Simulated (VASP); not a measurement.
The system is Nb2SnSe.

```xyz
8
Lattice="3.4384 0.0082 -0.0563 -3.4241 5.9229 0.0898 -0.1294 0.0445 7.7436" Properties=species:S:1:pos:R:3 pbc="T T T"
Nb    1.6605    0.9034    5.6430
Nb   -0.3439    3.8633    5.5704
Nb    1.7130    0.9925    2.1471
Nb   -0.0139    3.8726    2.2682
Sn   -0.1401    5.8995    7.7194
Sn   -1.6439    2.8962    0.1344
Se    0.0640    1.8678    3.8773
Se   -1.8291    4.8401    3.7680
```

The cell was built by a generator and needn't be a form met in nature.

* Program: VASP 6.6.1
* Task: relaxation of cell and atoms
* Functional: PBE
* Potentials or basis: VASP PAW PBE potentials, release 64 (Nb_sv, Sn_d, Se)
* Cutoff: 520 eV
* k mesh: 8 × 8 × 3
* Occupations: gaussian, width 0.15 eV
* Spin: no spin polarisation

At the start: pressure 0.4 GPa; volume 19.73 Å³/atom.

Problem. Where does the relaxation end?

Solution. Over 26 steps the energy falls by 108.5 meV/atom and the volume is 19.31 Å³/atom (-2.1 %); space group P-6m2 (No. 187, to 0.05 Å).

Step by step:
```
step  energy change (eV)  largest force (eV/Å)  pressure (GPa)  volume (Å³)
   1              0.0000                2.5515            0.41       157.87
   2             -0.5675                0.9706           -2.83       158.83
   3             -0.5832                1.0299           -2.72       158.75
   4             -0.7381                0.8436            3.05       151.54
   5             -0.7436                0.9158            2.18       152.50
   6             -0.8226                0.3253           -0.34       154.68
   7             -0.8261                0.3860           -0.20       154.54
   8             -0.8516                0.1790           -0.17       154.37
   9             -0.8540                0.1925           -0.15       154.32
  10             -0.8608                0.0882            0.29       153.87
  11             -0.8612                0.0925            0.34       153.80
  12             -0.8613                0.1107            0.50       153.66
  13             -0.8614                0.0993            0.39       153.73
  14             -0.8638                0.1066           -0.34       154.59
  15             -0.8639                0.0958           -0.22       154.44
  16             -0.8656                0.0951            0.00       154.21
  17             -0.8658                0.0954            0.07       154.16
  18             -0.8669                0.0632            0.01       154.27
  19             -0.8672                0.0459           -0.03       154.31
  20             -0.8673                0.0502           -0.08       154.41
  21             -0.8673                0.0558           -0.08       154.36
  22             -0.8678                0.0366            0.09       154.19
  23             -0.8679                0.0378            0.05       154.21
  24             -0.8679                0.0359            0.07       154.19
  25             -0.8679                0.0391            0.12       154.20
  26             -0.8679                0.0238           -0.20       154.51
```

Final structure:
```xyz
8
Lattice="3.3756 0.0000 0.0008 -3.3741 5.8714 0.0000 -0.0014 0.0001 7.7960" Properties=species:S:1:pos:R:3 pbc="T T T"
Nb    1.6789    0.8870    5.6497
Nb   -0.0125    3.8213    5.6528
Nb    1.6786    0.8861    2.1492
Nb   -0.0107    3.8238    2.1471
Sn   -0.0058    5.7765    0.0016
Sn    1.6811    2.8372    0.0021
Se   -0.0078    1.8702    3.8992
Se   -1.6980    4.8045    3.9013
```

Cost: the PBE cell relaxation behind this (8 atoms in its input) took 49 min (wall time) on 4 MPI ranks of AMD EPYC 9R45 (Zen 5). Command: `mpirun -np 4 vasp_std > vasp.out`. The host was shared with other jobs.

Follow-up:

The output of the VASP run above holds a warning:

```
You have a (more or less) 'small supercell' and for smaller cells
it is recommended to use the reciprocal-space projection scheme!
The real-space optimization is not efficient for small cells and it
is also less accurate ...
Therefore, set LREAL=.FALSE. in the INCAR file.
```

LREAL = Auto evaluates the projectors on a real-space grid. That approximation is meant to save time in large cells, and LREAL = .FALSE. avoids its error.

The run was repeated with this line in the INCAR, all else as before:

```
LREAL = .FALSE.
```

The warning no longer appears.

|  | first run | second run |
| --- | --- | --- |
| relaxed volume per atom (Å³) | 19.31 | 19.29 |
| relaxed length of the first cell vector (Å) | 3.376 | 3.374 |
| relaxed length of the third cell vector (Å) | 7.796 | 7.796 |

Here the values hardly move, which could only be known by checking.

Both runs used VASP 6.6.1, the later one in a build with local bug fixes. The second took 7.5 h on one core of an Intel Xeon Platinum 8375C, on a shared host.
